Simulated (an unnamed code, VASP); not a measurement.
# Cross-check of CuNi (Cu-Ni stack, (111) layers) between VASP and the unnamed code

Wanted: the spread between two codes on one cell, functional and k mesh. The cell is taken from a series of runs on this material, whose earlier steps may have relaxed, scaled, displaced or heated it; both programs get it as it stands.

Method: plane waves, with VASP 6.6.1 beside it; PBEsol, in the unnamed code.

## 1. The structure

The cell holds 2 atoms: 1 Cu and 1 Ni. Cell: a = 2.405 Å, b = 2.405 Å, c = 27.865 Å, α = 90.0°, β = 90.0°, γ = 120.0°. It derives from CuNi. Vacuum lies along c.

## 2. The unnamed code: zone-centre phonons, PBEsol

The unnamed code runs on its PAW soft_1 files.

Second derivatives magnify differences that forces hide, and they need a tight electronic threshold.

The input, input.yaml:

```yaml
crystal:
  lattice:
    - [2.4049352855, 0.0, 0.0]
    - [-1.2024676428, 2.0827350517, 0.0]
    - [0.0, 0.0, 27.8645450283]
  atoms:
    - { symbol: Cu, position: [0.0, 0.0, 0.1974495691] }
    - { symbol: Ni, position: [0.3333333333, 0.6666666667, 0.2702512309] }
  periodic: [true, true, false]
kpoints:
  mp_grid: { grid: [8, 8, 1] }
hamiltonian:
  xc: pbesol
  pseudopotentials: { kind: paw, paw: { folder: soft_1 }, xc_functional: pbe }
scf:
  occupations: { method: methfessel_paxton, width: 0.2 }
output:
  eigenvalues: true
phonons:
  method: dfpt
  qmesh: [2, 2, 1]
  temperatures: { t_max: 1000, t_step: 50 }
  qpath:
    path:
      - [0.0, 0.0, 0.0]
      - [0.5, 0.0, 0.0]
      - [0.33333333, 0.33333333, 0.0]
      - [0.0, 0.0, 0.0]
    npoints: 10
```

Launch:

```sh
> dft run input.yaml --threads 4 --pin off --max-ram 12288MiB --backend cpu --events-out ev --progress --plain --runs-dir out
```

Numbers of over 12 decimals in the logs are rounded to 6 here.

The program printed:

```text
Engine: dft, aarch64-unknown-linux-gnu
Pseudopotentials: kind: paw
Pseudopotential: Cu, paw, valence charge 19, recommended cutoff 420 eV (normal), soft_1/Cu.paw
Pseudopotential: Ni, paw, valence charge 18, recommended cutoff 420 eV (normal), soft_1/Ni.paw
Functional definition: PBEsol
  exchange = pbesol_x
  correlation = pbesol_c
Crystal: 2 atoms, lattice volume = 139.569 Å³
Basis set: ecut = 420 eV, 2643 PW (Γ), exchange–correlation on 36×36×384 points (8 copies of the dense FFT grid, shifted against one another)
Bands: 23, of which v1, the nominal top of the filled ones, is band 19 counted from 1 (18 counted from 0)
Symmetry: 6 space group operations
k-points: 10 of 64 (time reversal used)
Non-local potential: Cu, projectors of the file, l = 0: 3, l = 1: 2, l = 2: 3, l = 3: 1
Non-local potential: Ni, projectors of the file, l = 0: 3, l = 1: 2, l = 2: 3, l = 3: 1
PAW form: soft (Blöchl's): semilocal exchange-correlation on the pseudo side does not see the compensation charge
PAW frozen core: Cu, regenerated for the run's functional, and the local potential with it (the file was generated under x = pbe(κ = 0.804, μ = 0.219515), c = pbe(β = 0.066725))
PAW frozen core: Ni, regenerated for the run's functional, and the local potential with it (the file was generated under x = pbe(κ = 0.804, μ = 0.219515), c = pbe(β = 0.066725))
PAW one-centre angular grid: Cu, 590 points (default); XC on 64 Gauss nodes
PAW one-centre angular grid: Ni, 590 points (default); XC on 64 Gauss nodes
Initial density: superposition of atomic densities (neutral atoms: chi_scale 0, normalization atom)
Initial wavefunctions: pseudopotential atomic-orbital guess
Functional: x = pbesol(κ = 0.804, μ = 0.123457), c = pbesol(β = 0.046)
SCF iter   1: F=—  HF=-12398.417975 eV  |F-HF|=—  |Δ(HF+E_count)|=         —  Δρ=2.46e-1  dr2=1.24e2  ethr=3.10e-3  ⟨swp⟩=12.8  Hψ=1758  notcnv=0
preconditioner: auto → LDOS  [metal: Δε(μ)=0.118 eV  Ē_g=8.450 eV  σ=0.200 eV  W_gap=0.42  n_scr=18 (ndim 8)  ℏωp=14.4 eV  f_vac=0.782  D(μ)=2.69/eV (n_scr^D=16)  β→1.0]
SCF iter   2: F=—  HF=-12416.875380 eV  |F-HF|=—  |Δ(HF+E_count)|=    1.85e1  S|Δr|=    0.00e0  Δρ=4.89e-1  dr2=5.86e2  ethr=3.10e-3  ⟨swp⟩=9.2  Hψ=2535  notcnv=0  recentre
automatic band count: the SCF goes on with 27 bands, as 23 were too few: the levels above may hold too much charge
SCF iter   3: F=—  HF=-12393.685603 eV  |F-HF|=—  |Δ(HF+E_count)|=    2.32e1  S|Δr|=    0.00e0  Δρ=8.12e-2  dr2=1.37e1  ethr=3.10e-3  ⟨swp⟩=8.1  Hψ=1161  notcnv=0  defer=26
SCF iter   4: F=—  HF=-12393.486144 eV  |F-HF|=—  |Δ(HF+E_count)|=   1.99e-1  S|Δr|=    0.00e0  Δρ=4.25e-2  dr2=4.07e0  ethr=3.10e-3  ⟨swp⟩=9.0  Hψ=1075  notcnv=0  defer=24
SCF iter   5: F=—  HF=-12392.828195 eV  |F-HF|=—  |Δ(HF+E_count)|=   6.58e-1  S|Δr|=    0.00e0  Δρ=1.22e-2  dr2=8.31e-1  ethr=3.10e-3  ⟨swp⟩=6.2  Hψ=718  notcnv=0  defer=26
SCF iter   6: F=—  HF=-12392.696925 eV  |F-HF|=—  |Δ(HF+E_count)|=   1.31e-1  S|Δr|=    0.00e0  Δρ=9.64e-3  dr2=5.29e-1  ethr=2.25e-3  ⟨swp⟩=3.5  Hψ=382  notcnv=0  defer=25
SCF iter   7: F=—  HF=-12392.483633 eV  |F-HF|=—  |Δ(HF+E_count)|=   2.13e-1  S|Δr|=    0.00e0  Δρ=3.41e-3  dr2=1.09e-1  ethr=1.43e-3  ⟨swp⟩=5.1  Hψ=585  notcnv=0  defer=27
SCF iter   8: F=—  HF=-12392.454457 eV  |F-HF|=—  |Δ(HF+E_count)|=   2.92e-2  S|Δr|=    0.00e0  Δρ=2.02e-3  dr2=4.52e-2  ethr=2.94e-4  ⟨swp⟩=3.1  Hψ=433  notcnv=0  defer=33
SCF iter   9: F=—  HF=-12392.447052 eV  |F-HF|=—  |Δ(HF+E_count)|=   7.41e-3  S|Δr|=    0.00e0  Δρ=1.89e-3  dr2=4.21e-2  ethr=1.22e-4  ⟨swp⟩=2.7  Hψ=360  notcnv=0  defer=34
SCF iter  10: F=—  HF=-12392.427933 eV  |F-HF|=—  |Δ(HF+E_count)|=   1.91e-2  S|Δr|=    0.00e0  Δρ=1.17e-3  dr2=3.58e-3  ethr=1.14e-4  ⟨swp⟩=3.5  Hψ=366  notcnv=0  defer=32
[...]
SCF iter  19: F=—  HF=-12392.427616 eV  |F-HF|=—  |Δ(HF+E_count)|=   5.08e-9  S|Δr|=    0.00e0  Δρ=5.53e-7  dr2=3.03e-10  ethr=4.72e-11  ⟨swp⟩=1.7  Hψ=316  notcnv=0  defer=28
SCF iter  20: F=—  HF=-12392.427616 eV  |F-HF|=—  |Δ(HF+E_count)|=   8.22e-9  S|Δr|=    0.00e0  Δρ=3.47e-7  dr2=1.15e-10  ethr=1.00e-12  ⟨swp⟩=3.0  Hψ=520  notcnv=0  defer=28
iter 21 met the thresholds in force, and the SCF goes on: an eigenvalue changes by 3.15 meV, over its tolerance of 1.02 meV (output.eigenvalues, Limitations)
SCF iter  21: F=-12392.427616 eV  HF=-12392.427616 eV  |F-HF|=1.40e-9  |Δ(HF+E_count)|=   3.13e-9  S|Δr|=    0.00e0  Δρ=9.94e-8  dr2=8.38e-12  ethr=1.00e-12  ⟨swp⟩=24.6  Hψ=3055  notcnv=0
iter 22 met the thresholds in force, and the SCF goes on: an eigenvalue changes by 1.06 meV, over its tolerance of 1.01 meV (output.eigenvalues, Limitations)
SCF iter  22: F=-12392.427616 eV  HF=-12392.427616 eV  |F-HF|=2.78e-10  |Δ(HF+E_count)|=   1.07e-9  S|Δr|=    0.00e0  Δρ=2.55e-8  dr2=9.95e-13  ethr=1.00e-12  ⟨swp⟩=10.3  Hψ=1653  notcnv=0
Mixer restart at iter 22: flushing history
SCF iter  23: F=-12392.427616 eV  HF=-12392.427616 eV  |F-HF|=1.40e-10  |Δ(HF+E_count)|=  3.78e-10  S|Δr|=    0.00e0  Δρ=2.78e-7  dr2=2.24e-10  ethr=1.00e-12  ⟨swp⟩=1.0  Hψ=242  notcnv=0  κ⁻¹=1.0e0(r=1)
SCF iter  24: F=-12392.427616 eV  HF=-12392.427616 eV  |F-HF|=2.16e-10  |Δ(HF+E_count)|=  2.18e-11  S|Δr|=    0.00e0  Δρ=5.33e-8  dr2=1.02e-11  ethr=1.00e-12  ⟨swp⟩=9.2  Hψ=1522  notcnv=0  κ⁻¹=4.6e-3(r=2)
SCF iter  25: F=-12392.427616 eV  HF=-12392.427616 eV  |F-HF|=8.91e-11  |Δ(HF+E_count)|=  2.00e-11  S|Δr|=    0.00e0  Δρ=2.93e-8  dr2=7.67e-13  ethr=1.00e-12  ⟨swp⟩=8.2  Hψ=1266  notcnv=0
SCF 1 converged in 25 iterations: F = -12392.427616 eV  dr2 = 7.67e-13
  greatest PAW one-centre occupation: 1.001 electrons in one spin orbital (limit 2), on the Ni atom at site 1 (counted from 0), in its partial waves of l = 1
phonons: the bands overlap, so this run is a metal and interpolates without the dipole-dipole term. If the crystal is really an insulator or semiconductor, its LO-TO splitting is missing
NSCF: frozen V_eff on 10 k-points
WARN: eigensolver did not converge (k=4): 1 band(s) unlocked after 2 eigensolves, warm-restarted (20 sweeps on the last) at ethr=2.68e-12 eV (storage-precision floor; scheduled 1.00e-12 eV) (lowest unlocked band 26, counted from 0; max residual 6.08e-5 eV among the unlocked bands, 6.08e-5 eV over every band; other slots of this pass that fall short are told together in one closing line; warning suppressed until the next SCF loop or pass starts)
WARN: eigensolver did not converge in 2 slots of this pass, the one above among them; of largest residual over every band (k=9): 1 band(s) unlocked (lowest unlocked band 26, counted from 0; max residual 2.10e-4 eV among the unlocked bands, 2.10e-4 eV over every band); of lowest unlocked band (k=4): band 26
NSCF: frozen V_eff on 21 k-points
DFPT response loops at q = (0, 0, 0) (fractional): preconditioner auto → none (partly filled bands, converged f_vac=0.793); β = 0.50; Broyden in place of MSR1
NSCF: frozen V_eff on 42 k-points
DFPT response loops at q = (0, -0.5, 0) (fractional): mixed as the last ones told, above
SCF converged after 25 iterations
Stability not checked: this state was not tested for a lower state beside it, because cold or Methfessel-Paxton smearing, or corrected tetrahedra, fill the levels in a way that the test cannot read (fill_not_monotonic; see scf.lower_state_search)
an eigenvalue changed by more than its tolerance at an iteration that met the thresholds in force, so the SCF went on 2 times, its first undamped step at iteration 22: the last check found none over its tolerance
Free energy (F): -12392.427616 eV
Harris-Foulkes:  -12392.427616 eV  (|F-HF|=8.91e-11)
Internal energy: -12392.420149 eV  (E = F + TS)
E sigma→0 (E₀):  -12392.425750 eV
Entropy (-TS):   -0.007467 eV (-3.734 meV/atom)
Fermi energy:    -5.154467 eV
--- Per-component energies (eV) ---
  E_band       = -1463.036418
  E_kinetic    = 603.733047
  E_local      = -149004.424218  (includes V_loc(G=0)·N_el)
  E_nonlocal   = 779.176062
  E_hartree    = 73867.138086
  E_xc         = -179.780293
  E_vxc        = -232.938828  (∫ρ·V_xc dr)
  E_paw        = -3403.950486  (= ΣΔE_a)
  E_vpaw       = -1342.860719  (= ΣTr[D̂ρ^β])
  E_aug_tail   = 0.002080  (compensation charges beyond the density's cutoff)
  E_ewald      = 64945.282080
  E_core_change = 0.403492  (= ΣΔE_core)
  E_smearing   = -0.007467  (= −TS)
  E_closure    = -0.000000  (closes the sum)
  Σ components = -12392.427616   (vs F -12392.427616, Δ=0.00e0)
--- Band table (eV; the first three rows and the last of 10) ---
  k-point 0: bands = [... 15 lower, -6.6246, -6.5634, -6.5634, -5.2175, -5.2175, -5.0132, -0.4386 (-0.4492°), 0.0131, ... 4 higher]
  k-point 1: bands = [... 15 lower, -6.8864, -6.4294, -6.2355, -5.7098, -5.2568, -3.6395, 0.0738 (0.0650°), 0.5603, ... 4 higher]
  k-point 2: bands = [... 15 lower, -6.9254, -6.3926, -5.8616, -5.3523, -4.9460, -1.5341, 1.5942 (1.5896°), 2.1928, ... 4 higher]
  k-point 9: bands = [... 15 lower, -6.1891, -6.0885, -5.4510, -0.8926, -0.0488, 2.5812, 3.1825, 4.4674, ... 4 higher]
  ° read free of the cell's end (the report's vacuum.weakly_bound_levels)
--- Phonons (Γ-DFPT): 4 representative perturbations + reference (Σ response iterations 24) ---
  ASR residual: 4.031e-5 → 0.000e0 eV/Å²; symmetrization residual: 1.603e-5 eV/Å²
  ASR residual per site (eV/Å²): 3.99e-5 4.03e-5
  Γ frequencies (cm⁻¹): 0.00 0.00 0.00 89.11 89.11 225.82
--- Phonons (arbitrary-q DFPT): 2 irreducible q on the 2×2×1 mesh ---
  q = [0.0000, 0.0000, 0.0000] (star 1, of the zone-centre solve; hermiticity 5.60e-6, symmetrization 6.14e-11): -0.00 0.00 0.00 89.11 89.11 225.82
  q = [0.0000, -0.5000, 0.0000] (star 3, 6 solved perturbations on 21 of 64 k-point pairs; hermiticity 5.51e-7, symmetrization 4.90e-10): 113.88 169.18 173.75 210.04 277.38 306.38
  sum rule: each row above includes the acoustic sum rule's correction from the zone centre's row sums; it moved no ω² by more than (0.43 cm⁻¹)²
  mesh force constants: q→R imaginary residual 1.31e-17; ASR residual 4.031e-5 → 0.000e0 eV/Å²; symmetrization residual 8.882e-15 eV/Å²
  interpolated dispersion: 31 rows × 6 modes
  density of states and harmonic sums: on the 30×30×1 q-mesh, interpolated from the force constants of a 2×2×1 supercell (no non-analytic term)
  largest difference from the sums on the solved wave vectors: F 1.28e-1 eV, S 1.90e-4 and C_V 6.15e-5 eV/K
  zero-point energy: 0.068424 eV/cell   skipped modes (ω ≤ 0): 7, of them read as no rigid motion or as one in doubt: 4 (3.333e-2 modes/cell left out, lowest -10.97 cm⁻¹)   left out of the sums: 6.11e-3 of the cell's modes: C_V's classical limit lies that fraction below 3 k_B per atom; for a crystal, a wire or a layer, F and S can be off by more, and a phonons.interpolated_qmesh denser along its periods is the remedy for the sampling
```

It took 31 s on 4 threads of Arm Neoverse V1, shared host; peak memory 0.71 GiB.

Reading the cycles: dr2 is the Hartree energy of the density residual (eV), the measure of convergence; HF is the Harris–Foulkes estimate of the energy, which meets the free energy F at convergence.

(Continued in part 2 of 2.)

[Lines on the potential files, build, host, timing and source positions are cut from VASP's logs without a mark.]

[Logs are printed without paths, hosts, clocks, repeated set-up lines and the standing remarks that a program may print on its own settings, such as how far it seeks lower states.]

[Hosts, paths, dates, database ids (printed as entryN), source tags and the programs' standing remarks are cut or masked in the printed files.]

[VASP runs that did not converge can be left out without a line of their own.]
